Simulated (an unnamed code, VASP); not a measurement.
# Cross-check of MoSeS between VASP and the unnamed code, part 2 of 2

Aim: how closely do two programs agree when they are given the same cell, functional and k mesh? Of the first pair: The structure shown is the start of the unnamed-code relaxation below; VASP solves that cell, so the two are compared at the walk's first step.

VASP 6.6.1 and the unnamed code.

So far: The starting structure; the unnamed code: relaxation, PBE; VASP: single point, PBE, start cell, pair 1.

## 3. VASP: single point, PBE, start cell, pair 1 (continued)

Level of this step: PBE, no spin polarisation; plane waves and PAW (Mo_sv, Se, S) (VASP).

Numbers of over 12 decimals in the logs are rounded to 6 here.

From OUTCAR (step 3):

```text
ion  position               nearest neighbor table
   1  0.000  0.000  0.316-   3 2.37   3 2.37   3 2.37   2 2.48   2 2.48   2 2.48
   2  0.333  0.667  0.372-   1 2.48   1 2.48   1 2.48
   3  0.333  0.667  0.267-   1 2.37   1 2.37   1 2.37

  LATTYP: Found a hexagonal cell.
 ALAT       =     3.1876830000
 C/A-ratio  =     9.4511191985

 Subroutine GETGRP returns: Found  6 space group operations
 (whereof  6 operations were pure point group operations)

The static configuration has the point symmetry C_3v.

 Found     14 irreducible k-points:

   k-points           NKPTS =     14   k-points in BZ     NKDIM =     14   number of bands    NBANDS=     19

   dimension x,y,z NGX =    24 NGY =   24 NGZ =  200
   dimension x,y,z NGXF=    48 NGYF=   48 NGZF=  400

   ENCUT  =  400.0 eV  29.40 Ry    5.42 a.u.   5.20  5.20 49.13*2*pi/ulx,y,z

   NELECT =      26.0000    total number of electrons

 k-points in reciprocal lattice and weights: Automatic mesh
   0.00000000  0.00000000  0.00000000       0.010
   0.10000000 -0.00000000  0.00000000       0.060
   0.20000000 -0.00000000  0.00000000       0.060
   0.30000000 -0.00000000  0.00000000       0.060
   0.40000000 -0.00000000  0.00000000       0.060
   0.50000000 -0.00000000  0.00000000       0.030
   0.10000000  0.10000000  0.00000000       0.060
   0.20000000  0.10000000  0.00000000       0.120
   0.30000000  0.10000000  0.00000000       0.120
[...]
0.40000000  0.20000000  0.00000000       0.060
   0.30000000  0.30000000  0.00000000       0.060

 dipolmoment           0.000000      0.000000     -0.034943 electrons x Angstroem

 average (electrostatic) potential at core
       1 -84.4924       2 -61.1683       3 -94.3011

 E-fermi :  -2.1773

 k-point     1 :       0.0000    0.0000    0.0000
  band No.  band energies     occupation
    ...
      9      -5.6734      2.00000
     10      -5.0080      2.00000
     11      -4.3189      2.00000
     12      -4.3189      2.00000
     13      -3.0739      2.00000
     14      -0.0428      0.00000
     15      -0.0428      0.00000
     16       0.3883      0.00000
     17       0.3883      0.00000
     18       1.7294      0.00000
    ...

 k-point     2 :       0.1000   -0.0000    0.0000
  band No.  band energies     occupation
    ...
      9      -5.5504      2.00000
     10      -5.3870      2.00000
     11      -4.5194      2.00000
     12      -4.1504      2.00000
     13      -3.1263      2.00000
     14      -0.2976      0.00000
     15      -0.1601      0.00000
     16       0.0722      0.00000
     17       0.3099      0.00000
     18       1.9694      0.00000
    ...

 k-point     3 :       0.2000   -0.0000    0.0000
  band No.  band energies     occupation
    ...
      9      -6.1486      2.00000
     10      -5.4287      2.00000
     11      -4.7227      2.00000
     12      -4.2595      2.00000
     13      -3.4674      2.00000
     14      -0.8997      0.00000
     15      -0.3124      0.00000
     16      -0.2305      0.00000
     17       0.7563      0.00000
     18       2.5448      0.00000
    ...

  Total        2.8955800      2.8955790      3.2860356     -0.0000005      0.0000000      0.0000000
  in kB       17.4987477     17.4987419     19.8583732     -0.0000032      0.0000000      0.0000000
  external PRESSURE =      18.2852876 kB  Pullay stress =       0.0000000 kB

  energy-cutoff  :      400.00
  volume of cell :      265.12
      direct lattice vectors                 reciprocal lattice vectors
     3.187683000  0.000000000  0.000000000     0.313707480  0.181119185  0.000000000
    -1.593842000  2.760614000  0.000000000     0.000000000  0.362238256  0.000000000
     0.000000000  0.000000000 30.127172000     0.000000000  0.000000000  0.033192628

 POSITION                                       TOTAL-FORCE (eV/Angst)
 -----------------------------------------------------------------------------------
      0.00000      0.00000      9.52770         0.000000      0.000000     -0.136057
     -0.00000      1.84041     11.19357        -0.000000     -0.000000      1.142659
     -0.00000      1.84041      8.02999        -0.000000     -0.000000     -1.006602
 -----------------------------------------------------------------------------------
    total drift:                               -0.000260     -0.000538     -0.000117

  FREE ENERGIE OF THE ION-ELECTRON SYSTEM (eV)
  ---------------------------------------------------
  free  energy   TOTEN  =       -20.7951269451 eV

  energy  without entropy=      -20.7951269425  energy(sigma->0) =      -20.79512694

 vacuum level on the upper side and lower side of the slab         2.222         2.941

 total charge
# of ion       s       p       d       tot
------------------------------------------
    1        2.296   6.225   4.027  12.548
    2        1.480   2.366   0.073   3.920
    3        1.361   2.361   0.000   3.722
--------------------------------------------------
tot          5.137  10.953   4.100  20.190

[... 3 further parts left out ...]
```

This run has no spin polarisation, so a moment on Mo, if there is one, isn't seen. The gap is read on the k-mesh alone, so it is an upper bound where the band edges lie off the mesh.

## 4. Side by side

Known differences besides the potentials themselves: the unnamed code cuts the interaction across the vacuum, VASP repeats the sheet with a dipole correction (LDIPOL); the data sets hold 36 valence electrons in the unnamed code (on its default PAW (the set named soft_2) files) and 26 in VASP; the cutoff is 420 eV in the unnamed code and 400 eV in VASP. Total energies have different zeros and are not compared.

Forces (eV/Å; atoms numbered as in POSCAR):

```
atom       unnamed x, y, z          VASP x, y, z
 Mo1  0.000, 0.000, -0.081  0.000, 0.000, -0.136
 Se2   0.000, 0.000, 1.098   0.000, 0.000, 1.143
  S3  0.000, 0.000, -1.017  0.000, 0.000, -1.007
```

The forces differ by 24 meV/Å r.m.s., which is 4.7 % of the r.m.s. force of 0.510 eV/Å (both taken over all components). Where the cell holds vacuum, a pressure given here is an average over it and none of the material.

## 5. The unnamed code: relaxation, PBE

This run makes the geometry at which the two programs are then compared.

The structure compared here is the end of the unnamed-code relaxation.

This is the run of step 2 again, met here at its other cell.

## 6. VASP: single point, PBE, relaxed cell, pair 2

The same cell, functional, mesh and smearing now go to VASP, with its own data sets.

File INCAR:

```
SYSTEM = MoSeS
PREC = Accurate
ENCUT = 400
EDIFF = 1E-06
NELM = 120
ISMEAR = -1
SIGMA = 0.05
LREAL = .FALSE.
ALGO = Normal
GGA = PE
NBANDS = 19
LASPH = .TRUE.
LORBIT = 11
LWAVE = .FALSE.
LCHARG = .FALSE.
ISIF = 2
LDIPOL = .TRUE.
IDIPOL = 3
DIPOL = 0.5 0.5 0.318
LVHAR = .TRUE.
GGA_COMPAT = .FALSE.
EFERMI = MIDGAP
NELMDL = -8
KPAR = 2
```

File POSCAR:

```
MoSeS
1.0
    3.2505637902      0.0000000000      0.0000000000
   -1.6252818951      2.8150708189      0.0000000000
    0.0000000000      0.0000000000     30.1271724593
Mo Se S
1 1 1
Direct
    0.0000000000      0.0000000000      0.3161618416
    0.3333333333      0.6666666667      0.3727228367
    0.3333333333      0.6666666667      0.2654451756
```

File KPOINTS:

```
Automatic mesh
0
Gamma
10 10 1
0 0 0
```

The projector-augmented-wave data sets are Mo_sv, Se and S (PBE family, release 64).

Launch:

```sh
$ mpirun -np 2 vasp_std
```

The log of the run:

```text
[... set-up lines as in an earlier step ...]
 entering main loop
       N       E                     dE             d eps       ncg     rms          rms(c)
DAV:   1     0.129589701544E+03    0.12959E+03   -0.11571E+04   756   0.826E+02
DAV:   2    -0.113205750089E+02   -0.14091E+03   -0.13742E+03   787   0.192E+02
DAV:   3    -0.220613842633E+02   -0.10741E+02   -0.10692E+02   726   0.498E+01
DAV:   4    -0.221913838729E+02   -0.13000E+00   -0.12964E+00   689   0.588E+00
[...]
DAV:  25    -0.208904919178E+02   -0.24536E-05   -0.37418E-08   400   0.678E-04    0.237E-04
DAV:  26    -0.208904946237E+02   -0.27059E-05   -0.80312E-08   459   0.647E-04    0.159E-04
DAV:  27    -0.208904953290E+02   -0.70527E-06   -0.67685E-09   356   0.300E-04
   1 F= -.20890495E+02 E0= -.20890495E+02  d E =-.990185E-08
```

From OUTCAR (step 6):

```text
  Total       -0.0539283     -0.0539283     -0.0558293      0.0000000     -0.0000000      0.0000000
  in kB       -0.3134158     -0.3134158     -0.3244638      0.0000000     -0.0000000      0.0000000
  external PRESSURE =      -0.3170985 kB  Pullay stress =       0.0000000 kB

 POSITION                                       TOTAL-FORCE (eV/Angst)
 -----------------------------------------------------------------------------------
      0.00000      0.00000      9.52506        -0.000000     -0.000000     -0.038350
     -0.00000      1.87671     11.22909         0.000000      0.000000      0.039136
     -0.00000      1.87671      7.99711         0.000000     -0.000000     -0.000786
 -----------------------------------------------------------------------------------
    total drift:                                0.000000     -0.000000     -0.000108

  FREE ENERGIE OF THE ION-ELECTRON SYSTEM (eV)
  ---------------------------------------------------
  free  energy   TOTEN  =       -20.8904953290 eV

  energy  without entropy=      -20.8904953191  energy(sigma->0) =      -20.89049532

[... 1 part as in an earlier step ...]

[... 2 further parts left out ...]
[key lines of the parts left out:]
E-fermi :  -2.3260
```

## 7. Side by side

What differs besides the data sets and the points named for the pairs above, as far as they apply: the data sets hold 36 valence electrons in the unnamed code (on its default PAW (the set named soft_2) files) and 26 in VASP. Total energies have different zeros and are not compared.

The two programs side by side:

```
              quantity  unnamed  VASP  difference
gap on the k mesh (eV)   1.675  1.683      -0.008
```

The largest component of a force difference here is 41 meV/Å. A gap on the mesh is an upper bound, since the band edges may lie between its points. Where the cell holds vacuum, a pressure given here is an average over it and none of the material.

## 8. Summary of results

| Property | Result |
| --- | --- |
| r.m.s. force difference (single point, PBE, start cell, pair 1) | 4.7 % of the r.m.s. force |
| r.m.s. force difference (single point, PBE, relaxed cell, pair 2) | 18 meV/Å |

In words: The r.m.s. force difference is 4.7 % of the r.m.s. force (single point, PBE, start cell, pair 1), beyond the 3 % picked in this series as the mark of a large difference. The data sets hold unlike numbers of valence electrons (36 in the unnamed code and 26 in VASP), so part of the differences may come from the potentials. What causes the difference of the single point, PBE, start cell, pair 1 pair stays open here. What causes the difference of the single point, PBE, relaxed cell, pair 2 pair stays open here. 1 further pair of this series is not shown here. How closely two codes agree says nothing of how well the functional describes the real material.

[Lines on the potential files, build, host, timing and source positions are cut from VASP's logs without a mark.]

[Logs are printed without paths, hosts, clocks, repeated set-up lines and the standing remarks that a program may print on its own settings, such as how far it seeks lower states.]

[Hosts, paths, dates, database ids (printed as entryN), source tags and the programs' standing remarks are cut or masked in the printed files.]

[VASP runs that did not converge can be left out without a line of their own.]
